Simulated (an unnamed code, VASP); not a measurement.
ZrAl3N4 in VASP and in the unnamed code

```
CELL_PARAMETERS angstrom
4.71637 0.00000 0.00000
0.00000 4.71637 0.00000
0.00000 0.00000 4.71637
ATOMIC_POSITIONS crystal
Zr 0.00000 0.00000 0.00000
Al 0.50000 0.00000 0.50000
Al 0.50000 0.50000 0.00000
Al 0.00000 0.50000 0.50000
N 0.00000 0.50000 0.00000
N 0.50000 0.50000 0.50000
N 0.00000 0.00000 0.50000
N 0.50000 0.00000 0.00000
```

Alike in both runs: task relaxation of cell and atoms; functional PBE; k mesh 4 × 4 × 4; occupations gaussian, width 0.1 eV; no spin polarisation.

|  | VASP | unnamed code |
| --- | --- | --- |
| version | VASP 6.6.1 | unnamed code |
| potentials or method | VASP PAW PBE potentials, release 64 (Zr_sv, Al, N), cutoff 600 eV | scalar-relativistic, plane waves, PAW |
| valence electrons in the cell | 41 | 41 |

```tsv
	VASP	unnamed code	unnamed code less VASP
gap on the k mesh at the Fermi level, each at its own relaxed structure (eV)	none	none	-
relaxed volume (Å³/atom)	9.90	9.92	+0.022
relaxed cell length with the largest relative difference (Å)	4.294	4.298	+0.0032
```

A gap of «none» marks a metal or a gap that the smearing closes.

Noted on VASP's run: the volume moved by over 15 %; too few bands were computed for a metal, which may touch its energy and stress.

How long it took:

- unnamed code: 9.4 s of wall time on 1 thread of an Intel Xeon 6975P-C (Granite Rapids), started by `dft run input.yaml --threads 1 --pin off --max-ram 2560MiB --backend cpu --events-out ev --progress --plain --runs-dir out`.

Each time is that of a single run on a shared host, so it is rough. The unnamed code's time covers its whole relaxation, of 8 steps. The unnamed code was a development build.

Refining the calculation:

The output of the VASP run above holds a warning:

```
Your highest band is occupied at some k-points! Unless you are
performing a calculation for an insulator or semiconductor, without
unoccupied bands, you have included TOO FEW BANDS!! Please increase
the parameter NBANDS in file INCAR to ensure that the highest band
is unoccupied at all k-points. It is always recommended to include
a few unoccupied bands to accelerate the convergence of
molecular-dynamics runs (even for insulators or semiconductors),
since the presence of unoccupied bands improves wavefunction
prediction and helps to suppress 'band-crossings'.
```

With 25 bands the highest one wasn't always empty. A run without an empty band can't tell whether further states should be occupied, and if they should, its results are off.

The run was repeated with this line in the INCAR, and nothing else changed:

```
NBANDS = 35
```

The warning no longer appears.

|  | first run | second run |
| --- | --- | --- |
| energy per atom, σ → 0 (eV) | -7.6095 | -7.6124 |
| relaxed volume per atom (Å³) | 9.90 | 9.91 |
| relaxed length of the first cell vector (Å) | 4.294 | 4.296 |

With the change the energy per atom falls by 0.0029 eV. As far as this setting goes, the second run's values are the better ones. But the second run ends far from its input cell, whose plane waves it kept, so it should be relaxed again from there. The other settings and the input cell are as before, and weren't tested.

Both runs used VASP 6.6.1, the later one in a build with local bug fixes that don't change this comparison.
